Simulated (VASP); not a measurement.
# Sb (Antimony): structure and properties in VASP, part 3 of 4

How well does PBEsol reproduce what experiment finds for Sb (Antimony)? The cell is relaxed first, and properties follow on it. Left out of this account: 1 further run (relaxation: it shows nothing beyond the runs told). The start is a cell from a database of measured crystal structures.

VASP 6.6.1; PBEsol; plane waves and PAW (Sb).

So far. Step 3 (Density, ELF and potential (PBEsol)): In this run the pressure is -0.03 GPa, small enough to go on. Step 4 (Band structure (PBEsol)): There is no gap at this level.

### 5. Total and projected DOS (PBEsol)

Here the states are counted by energy and projected on the atoms. The mesh is finer than in the run before.

Contents of INCAR:

```
SYSTEM = Sb
PREC = Accurate
ENCUT = 400
EDIFF = 1E-06
NELM = 100
ISMEAR = -5
SIGMA = 0.05
LREAL = .FALSE.
ALGO = Normal
GGA = PS
NBANDS = 17
LORBIT = 11
LWAVE = .FALSE.
LCHARG = .FALSE.
KPAR = 2
NEDOS = 2001
```

Contents of POSCAR:

```
Sb
1.0
    2.1624488920      1.2484904499      3.7310398501
   -2.1624488920      1.2484904499      3.7310398501
    0.0000000000     -2.4969808999      3.7310398501
Sb
2
Direct
    0.2341336489      0.2341336489      0.2341336489
    0.7658663511      0.7658663511      0.7658663511
```

Contents of KPOINTS:

```
Automatic mesh
0
Gamma
9 9 9
0 0 0
```

PAW data sets: Sb (PBE family, release 64).

Launch:

```console
mpirun -np 2 vasp_std
```

The log of the run:

```text
[... set-up lines as in an earlier step ...]
 entering main loop
       N       E                     dE             d eps       ncg     rms          rms(c)
DAV:   1     0.252357018929E+02    0.25236E+02   -0.28831E+03  2890   0.373E+02
DAV:   2    -0.769649136711E+01   -0.32932E+02   -0.31585E+02  3852   0.785E+01
DAV:   3    -0.912396200961E+01   -0.14275E+01   -0.14222E+01  3532   0.165E+01
DAV:   4    -0.913491492497E+01   -0.10953E-01   -0.10952E-01  3620   0.181E+00
DAV:   5    -0.913505097990E+01   -0.13605E-03   -0.13605E-03  3718   0.206E-01    0.289E+00
DAV:   6    -0.912468803823E+01    0.10363E-01   -0.22864E-03  3596   0.193E-01    0.173E+00
DAV:   7    -0.911858656635E+01    0.61015E-02   -0.54409E-03  3332   0.292E-01    0.558E-02
DAV:   8    -0.911862141014E+01   -0.34844E-04   -0.15656E-04  3483   0.590E-02    0.172E-02
DAV:   9    -0.911862990856E+01   -0.84984E-05   -0.13401E-05  3615   0.156E-02    0.648E-03
DAV:  10    -0.911862921696E+01    0.69161E-06   -0.10273E-06  2839   0.448E-03
   1 F= -.91186292E+01 E0= -.91186292E+01  d E =0.000000E+00
```

It took 11 s on 2 MPI ranks of Intel Xeon 6975P-C (Granite Rapids), shared host; peak memory 0.36 GiB; 20 s of CPU time.

OUTCAR, selected parts (step 5):

```text
   k-points           NKPTS =     85   k-points in BZ     NKDIM =     85   number of bands    NBANDS=     17

   NELECT =      10.0000    total number of electrons

 E-fermi :   7.0262

 k-point     1 :       0.0000    0.0000    0.0000
  band No.  band energies     occupation
      1      -5.5900      2.00000
      2       2.3199      2.00000
      3       5.1288      2.00000
      4       5.3122      2.00000
      5       5.3122      2.00000
      6       9.2409      0.00000
      7       9.8375      0.00000
      8       9.8375      0.00000
      9      12.1306      0.00000
     10      12.1306      0.00000
    ...

  Total        0.0186515      0.0186515     -0.0600977      0.0000000      0.0000000      0.0000000
  in kB        0.4944372      0.4944372     -1.5931487      0.0000000      0.0000000      0.0000000
  external PRESSURE =      -0.2014248 kB  Pullay stress =       0.0000000 kB

 POSITION                                       TOTAL-FORCE (eV/Angst)
 -----------------------------------------------------------------------------------
      0.00000     -0.00000      2.62069         0.000000     -0.000000      0.111595
      0.00000     -0.00000      8.57243         0.000000      0.000000     -0.111595
 -----------------------------------------------------------------------------------
    total drift:                                0.000000     -0.000000     -0.000000

  FREE ENERGIE OF THE ION-ELECTRON SYSTEM (eV)
  ---------------------------------------------------
  free  energy   TOTEN  =        -9.1186292170 eV

  energy  without entropy=       -9.1186292170  energy(sigma->0) =       -9.11862922

[... 6 parts as in an earlier step ...]

[... 10 further parts left out ...]
```

This mesh shows a gap, but another run on the same cell finds none, so it misses the points where the bands meet. On this mesh force components of up to 0.11 eV/Å appear, so the relaxed positions are not converged with the sampling.

This step gave:

- irreducible k-points: 85
- free energy (TOTEN): -9.119 eV
- Fermi energy: 7.026 eV
- pressure: -0.02014 GPa

The density of states has structure finer than the step of the table below, so its rows give means over 0.5 eV, whole bins alone (the curve runs from -12.0 to 6.93 eV). Peaks (eV: height): total -1.82: 1.62, 0.91: 2.07, 2.14: 2.16, 5.45: 1.95; Sb p -1.82: 0.627, 0.91: 0.714, 2.14: 0.656, 3.63: 0.561; Sb s -10.24: 0.842, -8.59: 0.782, 0.91: 0.157; Sb d 2.14: 0.115, 3.63: 0.0906, 4.54: 0.134, 5.45: 0.200.

States under -12.0 eV and over 6.9 eV are left out. Table of density of states by energy, zero at the valence-band top; means over each step; values in states/eV/cell:

| energy (eV) | total | Sb p | Sb s | Sb d |
| --- | --- | --- | --- | --- |
| -11.5 | 0.561 | 0.0120 | 0.283 | 1.3e-4 |
| -11.0 | 0.808 | 0.0220 | 0.416 | 8.4e-4 |
| -10.5 | 1.11 | 0.0324 | 0.590 | 0.00200 |
| -10.0 | 0.944 | 0.0272 | 0.515 | 0.00239 |
| -9.5 | 0.201 | 0.00808 | 0.108 | 4.7e-4 |
| -9.0 | 0.853 | 0.0367 | 0.463 | 0.00229 |
| -8.5 | 1.16 | 0.0494 | 0.637 | 0.00341 |
| -8.0 | 0.781 | 0.0362 | 0.447 | 0.00256 |
| -7.5 | 0.452 | 0.0231 | 0.265 | 0.00128 |
| -7.0 | 0.279 | 0.0155 | 0.167 | 7.4e-4 |
| -6.5 | 0.183 | 0.0106 | 0.113 | 2.1e-4 |
| -6.0 | 0.105 | 0.00582 | 0.0680 | 0 |
| -5.5 | 0.136 | 0.0261 | 0.0421 | 1.0e-4 |
| -5.0 | 0.718 | 0.221 | 0.0245 | 0.00220 |
| -4.5 | 0.821 | 0.266 | 0.0180 | 0.00426 |
| -4.0 | 1.06 | 0.358 | 0.0243 | 0.00683 |
| -3.5 | 1.49 | 0.527 | 0.0320 | 0.0106 |
| -3.0 | 1.51 | 0.547 | 0.0421 | 0.0135 |
| -2.5 | 1.53 | 0.569 | 0.0529 | 0.0166 |
| -2.0 | 1.56 | 0.597 | 0.0633 | 0.0193 |
| -1.5 | 1.36 | 0.514 | 0.0769 | 0.0195 |
| -1.0 | 1.26 | 0.455 | 0.107 | 0.0199 |
| -0.5 | 0.605 | 0.205 | 0.0673 | 0.0101 |
| 0.0 | 0.0376 | 0.0123 | 0.00483 | 6.1e-4 |
| 0.5 | 0.671 | 0.225 | 0.0502 | 0.0204 |
| 1.0 | 1.78 | 0.617 | 0.131 | 0.0533 |
| 1.5 | 1.33 | 0.467 | 0.0852 | 0.0460 |
| 2.0 | 1.77 | 0.558 | 0.0797 | 0.0860 |
| 2.5 | 1.31 | 0.477 | 0.0601 | 0.0557 |
| 3.0 | 1.19 | 0.455 | 0.0448 | 0.0511 |
| 3.5 | 1.40 | 0.503 | 0.0419 | 0.0760 |
| 4.0 | 1.11 | 0.396 | 0.0278 | 0.0661 |
| 4.5 | 1.64 | 0.450 | 0.0274 | 0.125 |
| 5.0 | 1.56 | 0.468 | 0.0266 | 0.117 |
| 5.5 | 1.68 | 0.399 | 0.0184 | 0.171 |
| 6.0 | 1.03 | 0.236 | 0.00898 | 0.125 |
| 6.5 | 1.02 | 0.160 | 0.00783 | 0.152 |

Force by atom:

| atom | x (eV/Å) | y (eV/Å) | z (eV/Å) | size |
| --- | --- | --- | --- | --- |
| Sb1 | 0.000 | 0.000 | 0.112 | 0.112 |
| Sb2 | 0.000 | 0.000 | -0.112 | 0.112 |

### 6. Zone-centre phonons (PBEsol)

Zone-centre modes test whether the atoms sit at a minimum within this cell. IBRION = 8 takes the force constants from linear response, which needs tightly converged orbitals.

Contents of INCAR:

```
SYSTEM = Sb
PREC = Accurate
ENCUT = 400
EDIFF = 1E-08
NELM = 100
ISMEAR = 1
SIGMA = 0.2
LREAL = .FALSE.
ALGO = Normal
GGA = PS
NBANDS = 11
LORBIT = 11
LWAVE = .FALSE.
LCHARG = .FALSE.
KPAR = 2
IBRION = 8
ISIF = 2
```

POSCAR is that of step 5.

Contents of KPOINTS:

```
Automatic mesh
0
Gamma
11 11 11
0 0 0
```

Launch:

```console
mpirun -np 2 vasp_std
```

The log of the run:

```text
[... set-up lines as in an earlier step ...]
 entering main loop
       N       E                     dE             d eps       ncg     rms          rms(c)
DAV:   1     0.288830778896E+02    0.28883E+02   -0.30799E+03  3212   0.577E+02
DAV:   2    -0.758256797615E+01   -0.36466E+02   -0.35265E+02  4291   0.103E+02
DAV:   3    -0.911784140896E+01   -0.15353E+01   -0.15271E+01  3868   0.239E+01
DAV:   4    -0.913062899933E+01   -0.12788E-01   -0.12774E-01  3605   0.266E+00
DAV:   5    -0.913078406681E+01   -0.15507E-03   -0.15507E-03  3747   0.314E-01    0.289E+00
DAV:   6    -0.912027026322E+01    0.10514E-01   -0.26858E-03  3620   0.304E-01    0.173E+00
DAV:   7    -0.911411081504E+01    0.61594E-02   -0.62106E-03  3545   0.457E-01    0.565E-02
DAV:   8    -0.911413853351E+01   -0.27718E-04   -0.16103E-04  3599   0.881E-02    0.189E-02
DAV:   9    -0.911414711665E+01   -0.85831E-05   -0.18732E-05  3641   0.265E-02    0.630E-03
DAV:  10    -0.911414647304E+01    0.64361E-06   -0.25686E-06  3605   0.888E-03    0.985E-04
DAV:  11    -0.911414655019E+01   -0.77150E-07   -0.20463E-07  3629   0.293E-03    0.562E-04
DAV:  12    -0.911414657591E+01   -0.25720E-07   -0.17556E-08  3258   0.747E-04    0.144E-04
DAV:  13    -0.911414658997E+01   -0.14059E-07   -0.17407E-09  1840   0.270E-04    0.550E-05
DAV:  14    -0.911414658771E+01    0.22624E-08   -0.25333E-10  1768   0.120E-04
   1 F= -.91141466E+01 E0= -.91148342E+01  d E =0.206289E-02
 Linear response reoptimize wavefunctions to high precision
DAV:   1    -0.911414658794E+01   -0.23482E-09   -0.29794E-11  1924   0.471E-05
DAV:   2    -0.911414658796E+01   -0.16200E-10   -0.58674E-12  1726   0.193E-05
 Linear response DOF=           2
 Linear response progress:
  Degree of freedom:   1/  2
       N       E                     dE             d eps       ncg     rms          rms(c)
RMM:   1    -0.249672371934E-01   -0.24967E-01    0.25239E-02 29599   0.117E+00
RMM:   2    -0.247418787316E-01    0.22536E-03   -0.16186E-03 23083   0.237E-01    0.467E-02
RMM:   3    -0.247374819217E-01    0.43968E-05   -0.51491E-05 24406   0.391E-02    0.277E-02
RMM:   4    -0.247789286097E-01   -0.41447E-04   -0.26439E-05 24347   0.199E-02    0.222E-03
RMM:   5    -0.247841809609E-01   -0.52524E-05   -0.24267E-06 24959   0.351E-03    0.994E-04
RMM:   6    -0.247853890982E-01   -0.12081E-05    0.75995E-08 24235   0.892E-04    0.304E-04
RMM:   7    -0.247845327671E-01    0.85633E-06    0.23008E-07 25400   0.229E-04    0.712E-05
RMM:   8    -0.247844606416E-01    0.72125E-07   -0.61375E-08 25708   0.523E-05    0.144E-05
RMM:   9    -0.247844536038E-01    0.70378E-08   -0.14755E-08 25660   0.160E-05    0.157E-06
 first order change of Fermi-energy  -0.26684E-04
 force on displaced ion       1 direction 1 :  -2.327  -0.000   0.000
 Linear response progress:
  Degree of freedom:   2/  2
       N       E                     dE             d eps       ncg     rms          rms(c)
RMM:   1    -0.260669391050E-01   -0.26067E-01    0.19209E-02  6245   0.118E+00
RMM:   2    -0.250415123684E-01    0.10254E-02   -0.15428E-03  5009   0.243E-01    0.472E-02
RMM:   3    -0.249279557623E-01    0.11356E-03   -0.45561E-05  5333   0.431E-02    0.285E-02
RMM:   4    -0.248427801180E-01    0.85176E-04   -0.29664E-05  5173   0.259E-02    0.754E-03
RMM:   5    -0.248492301013E-01   -0.64500E-05   -0.86587E-07  5387   0.547E-03    0.266E-03
RMM:   6    -0.248508775100E-01   -0.16474E-05   -0.60029E-08  5406   0.109E-03    0.823E-04
RMM:   7    -0.248501862382E-01    0.69127E-06    0.66820E-09  5468   0.335E-04    0.217E-04
RMM:   8    -0.248502056435E-01   -0.19405E-07    0.30085E-09  5517   0.671E-05    0.370E-05
RMM:   9    -0.248502206550E-01   -0.15011E-07   -0.11735E-10  5597   0.205E-05    0.191E-05
RMM:  10    -0.248502234560E-01   -0.28010E-08   -0.12679E-10  5495   0.108E-05    0.475E-06
 first order change of Fermi-energy  -0.27979E+00
 force on displaced ion       1 direction 3 :   0.000   0.000  -4.884
 Linear response finished
```

The job ended after 1.8 min (2 MPI ranks; peak memory 1.3 GiB; 3.5 min of CPU time).

From OUTCAR (step 6):

```text
   k-points           NKPTS =    146   k-points in BZ     NKDIM =    146   number of bands    NBANDS=     11

   NELECT =      10.0000    total number of electrons

  Total       -0.0061529     -0.0061529     -0.0850060      0.0000000      0.0000000      0.0000000
  in kB       -0.1631081     -0.1631081     -2.2534493      0.0000000      0.0000000      0.0000000
  external PRESSURE =      -0.8598885 kB  Pullay stress =       0.0000000 kB

 POSITION                                       TOTAL-FORCE (eV/Angst)
 -----------------------------------------------------------------------------------
      0.00000     -0.00000      2.62069         0.000000     -0.000000      0.133249
      0.00000     -0.00000      8.57243         0.000000      0.000000     -0.133249
 -----------------------------------------------------------------------------------
    total drift:                                0.000000     -0.000000     -0.000000

 Eigenvectors and eigenvalues of the dynamical matrix
 ----------------------------------------------------

   1 f  =    4.428174 THz    27.823039 2PiTHz  147.707994 cm-1    18.313449 meV
             X         Y         Z           dx          dy          dz
      0.000000 -0.000000  2.620686     0.000000   -0.000000    0.707107
      0.000000 -0.000000  8.572434    -0.000000    0.000000   -0.707107

   2 f  =    3.056153 THz    19.202373 2PiTHz  101.942279 cm-1    12.639226 meV
             X         Y         Z           dx          dy          dz
      0.000000 -0.000000  2.620686     0.000004   -0.707107   -0.000000
      0.000000 -0.000000  8.572434    -0.000004    0.707107    0.000000

   3 f  =    3.056153 THz    19.202373 2PiTHz  101.942279 cm-1    12.639226 meV
             X         Y         Z           dx          dy          dz
      0.000000 -0.000000  2.620686    -0.707107   -0.000004   -0.000000
      0.000000 -0.000000  8.572434     0.707107    0.000004    0.000000

   4 f  =    0.000000 THz     0.000000 2PiTHz    0.000001 cm-1     0.000000 meV
             X         Y         Z           dx          dy          dz
      0.000000 -0.000000  2.620686     0.704348    0.062229   -0.004595
      0.000000 -0.000000  8.572434     0.704348    0.062229   -0.004595

   5 f/i=    0.000000 THz     0.000000 2PiTHz    0.000001 cm-1     0.000000 meV
             X         Y         Z           dx          dy          dz
      0.000000 -0.000000  2.620686     0.023967   -0.221736    0.671013
      0.000000 -0.000000  8.572434     0.023967   -0.221736    0.671013

   6 f/i=    0.000000 THz     0.000000 2PiTHz    0.000002 cm-1     0.000000 meV
             X         Y         Z           dx          dy          dz
      0.000000 -0.000000  2.620686     0.057611   -0.668551   -0.222981
      0.000000 -0.000000  8.572434     0.057611   -0.668551   -0.222981

 ELASTIC MODULI CONTR FROM IONIC RELAXATION (kBar)
 Direction    XX          YY          ZZ          XY          YZ          ZX
 --------------------------------------------------------------------------------
 XX        -129.2611    -84.9991   -155.5137     -0.0000     69.4513      0.0000
 YY         -84.9991   -129.2611   -155.5137      0.0000    -69.4513     -0.0000
 ZZ        -155.5137   -155.5137   -225.7490     -0.0000      0.0000      0.0000
 XY          -0.0000      0.0000     -0.0000    -22.1310      0.0000     66.1420
 YZ          69.4513    -69.4513      0.0000      0.0000   -217.9515     -0.0000
 ZX           0.0000     -0.0000      0.0000     66.1420     -0.0000   -197.6760
 --------------------------------------------------------------------------------

[... 6 parts as in an earlier step ...]

[... 4 further parts left out ...]
```

Energies printed during the response cycles are not total energies of the cell.

This step gave:

```yaml
bands: 11
irreducible_k_points: 146
pressure_of_the_cell: -0.08599 GPa
largest_force_of_the_cell: 0.1332 eV/Å
fermi_energy: 7.153 eV
```

Modes at Γ:

| mode | frequency (cm⁻¹) | symmetry |
| --- | --- | --- |
| 1 | 0.0 | acoustic |
| 2 | 0.0 | acoustic |
| 3 | 0.0 | acoustic |
| 4 | 101.9 | Eg |
| 5 | 101.9 | Eg |
| 6 | 147.7 | A1g |

Displacements in mode 5 (101.9 cm⁻¹), the largest set to 1:
```
Sb1  0.00 -1.00  0.00
Sb2  0.00  1.00  0.00
```

Displacements in mode 6 (147.7 cm⁻¹), the largest set to 1:
```
Sb1  0.00  0.00  1.00
Sb2  0.00  0.00 -1.00
```

The three acoustic modes come out at zero, and all others are real. By the characters of their eigenvectors the optical modes sort into (cm⁻¹) Raman active: Eg 102, A1g 148. With a centre of inversion no mode is active in both.

### 7. Volume scan with PBEsol, volume scale 0.94

An equation of state needs energies on both sides of the minimum, all on one mesh and cutoff.

Contents of INCAR:

```
SYSTEM = Sb
PREC = Accurate
ENCUT = 400
EDIFF = 1E-06
NELM = 100
ISMEAR = 0
SIGMA = 0.05
LREAL = .FALSE.
ALGO = Normal
GGA = PS
NBANDS = 11
LORBIT = 11
LWAVE = .FALSE.
LCHARG = .FALSE.
KPAR = 2
ISIF = 2
```

Contents of POSCAR:

```
Sb
1.0
    2.1183048954      1.2230039016      3.6548748082
   -2.1183048954      1.2230039016      3.6548748082
    0.0000000000     -2.4460078033      3.6548748082
Sb
2
Direct
    0.2341336489      0.2341336489      0.2341336489
    0.7658663511      0.7658663511      0.7658663511
```

Contents of KPOINTS:

```
Automatic mesh
0
Gamma
6 6 6
0 0 0
```

Launch:

```console
mpirun -np 2 vasp_std
```

The log of the run:

```text
[... set-up lines as in an earlier step ...]
 entering main loop
       N       E                     dE             d eps       ncg     rms          rms(c)
DAV:   1     0.296141812259E+02    0.29614E+02   -0.30592E+03   704   0.576E+02
DAV:   2    -0.759153050441E+01   -0.37206E+02   -0.36258E+02   960   0.105E+02
DAV:   3    -0.909611937523E+01   -0.15046E+01   -0.14987E+01   877   0.240E+01
DAV:   4    -0.910795176223E+01   -0.11832E-01   -0.11832E-01   782   0.260E+00
DAV:   5    -0.910808588865E+01   -0.13413E-03   -0.13413E-03   815   0.297E-01    0.320E+00
DAV:   6    -0.909506083080E+01    0.13025E-01   -0.28797E-03   790   0.312E-01    0.194E+00
DAV:   7    -0.908766115534E+01    0.73997E-02   -0.66771E-03   773   0.474E-01    0.482E-02
DAV:   8    -0.908768794841E+01   -0.26793E-04   -0.15297E-04   773   0.885E-02    0.133E-02
DAV:   9    -0.908769269273E+01   -0.47443E-05   -0.87129E-06   818   0.194E-02    0.621E-03
DAV:  10    -0.908769216134E+01    0.53139E-06   -0.68267E-07   486   0.497E-03
   1 F= -.90876922E+01 E0= -.90874224E+01  d E =-.539520E-03
```

It took 3.8 s on 2 MPI ranks; peak memory 0.3 GiB; 6.5 s of CPU time.

From OUTCAR (step 7):

```text
   ENCUT  =  400.0 eV  29.40 Ry    5.42 a.u.   7.17  7.17  7.17*2*pi/ulx,y,z

   NELECT =      10.0000    total number of electrons

 E-fermi :   8.0551

 k-point     1 :       0.0000    0.0000    0.0000
  band No.  band energies     occupation
      1      -5.2942      2.00000
      2       3.4648      2.00000
      3       5.7690      2.00000
      4       5.9904      2.00000
      5       5.9904      2.00000
      6      10.0788      0.00000
      7      10.7434      0.00000
      8      10.7434      0.00000
      9      12.8776      0.00000
     10      12.8776      0.00000
    ...

  Total        1.5140749      1.5140749      1.2493211      0.0000000     -0.0000000      0.0000000
  in kB       42.6990164     42.6990164     35.2325920      0.0000000     -0.0000000      0.0000000
  external PRESSURE =      40.2102083 kB  Pullay stress =       0.0000000 kB

 POSITION                                       TOTAL-FORCE (eV/Angst)
 -----------------------------------------------------------------------------------
      0.00000     -0.00000      2.56719         0.000000     -0.000000      0.351544
      0.00000     -0.00000      8.39744         0.000000      0.000000     -0.351544
 -----------------------------------------------------------------------------------
    total drift:                                0.000000     -0.000000     -0.000000

  FREE ENERGIE OF THE ION-ELECTRON SYSTEM (eV)
  ---------------------------------------------------
  free  energy   TOTEN  =        -9.0876921613 eV

  energy  without entropy=       -9.0871526412  energy(sigma->0) =       -9.08742240

[... 3 parts as in an earlier step ...]

[... 13 further parts left out ...]
```

The scan keeps the cell's shape and the fractional positions fixed.

Numbers from this step:

```yaml
irreducible_k_points: 32
free_energy_toten: -9.088 eV
energy_at_zero_smearing: -9.087 eV
fermi_energy: 8.055 eV
pressure: 4.021 GPa
```

Force by atom:

| atom | x (eV/Å) | y (eV/Å) | z (eV/Å) | size |
| --- | --- | --- | --- | --- |
| Sb1 | 0.000 | 0.000 | 0.352 | 0.352 |
| Sb2 | 0.000 | 0.000 | -0.352 | 0.352 |

The pressure here is 4.02 GPa.

### Correction: a gap that belongs to the k mesh

The gap of the density-of-states run in step 5 is read on a 9×9×9 mesh. A mesh only samples the bands, so where they touch or overlap between its points it shows a gap that is too wide, or isn't there at all.

The rerun has a denser mesh, with multiples of six so that it holds the zone's halves and thirds. Changes to INCAR:

```diff
-KPAR = 2
+KPAR = 4
```

KPOINTS:

```
Automatic mesh
0
Gamma
42 42 42
0 0 0
```

KPAR shares the k points among the ranks. Started by `mpirun -np 4 vasp_std`, it ends with:

```text
DAV:   8    -0.910909419514E+01   -0.25612E-04   -0.20687E-04270548   0.667E-02    0.197E-02
DAV:   9    -0.910910392259E+01   -0.97275E-05   -0.17541E-05284329   0.180E-02    0.760E-03
DAV:  10    -0.910910322403E+01    0.69856E-06   -0.15535E-06254110   0.535E-03
   1 F= -.91091032E+01 E0= -.91091032E+01  d E =0.000000E+00
```

Before and after:

| run | k mesh | gap (eV) | wall time |
| --- | --- | --- | --- |
| first run | 9×9×9 | 0.096 | 11 s |
| the same again | 9×9×9 | 0.096 | 14 s |
| test | 18×18×18 | 0.000 | 69 s |
| test | 30×30×30 | 0.000 | 4.4 min |
| rerun | 42×42×42 | 0.000 | 11 min |

The last step of the series changes these results by at most 0.001 eV, which is about how well the rerun is converged in this setting. The first run was on 2 MPI ranks of Intel Xeon 6975P-C (Granite Rapids), shared host. The new runs used another build of VASP 6.6.1, on 4 MPI ranks of AMD EPYC (Zen 3) in a virtual machine, shared host.

The gap goes from 0.096 to 0.000 eV. So there is no gap. The new values replace the first ones. The other numbers above are still those of the first settings.

(Continued in part 4 of 4.)

[Lines on the potential files, build, host, timing and source positions are cut from VASP's logs without a mark.]

[Logs are printed without paths, hosts, clocks, repeated set-up lines and the standing remarks that a program may print on its own settings, such as how far it seeks lower states.]

[Hosts, paths, dates, database ids (printed as entryN), source tags and the programs' standing remarks are cut or masked in the printed files.]

[A measured line is paired with the nearest computed mode of its activity, which favours agreement.]

[In band tables of VASP the shares of atoms and orbitals are scaled to a sum of 1 inside the atoms' spheres.]
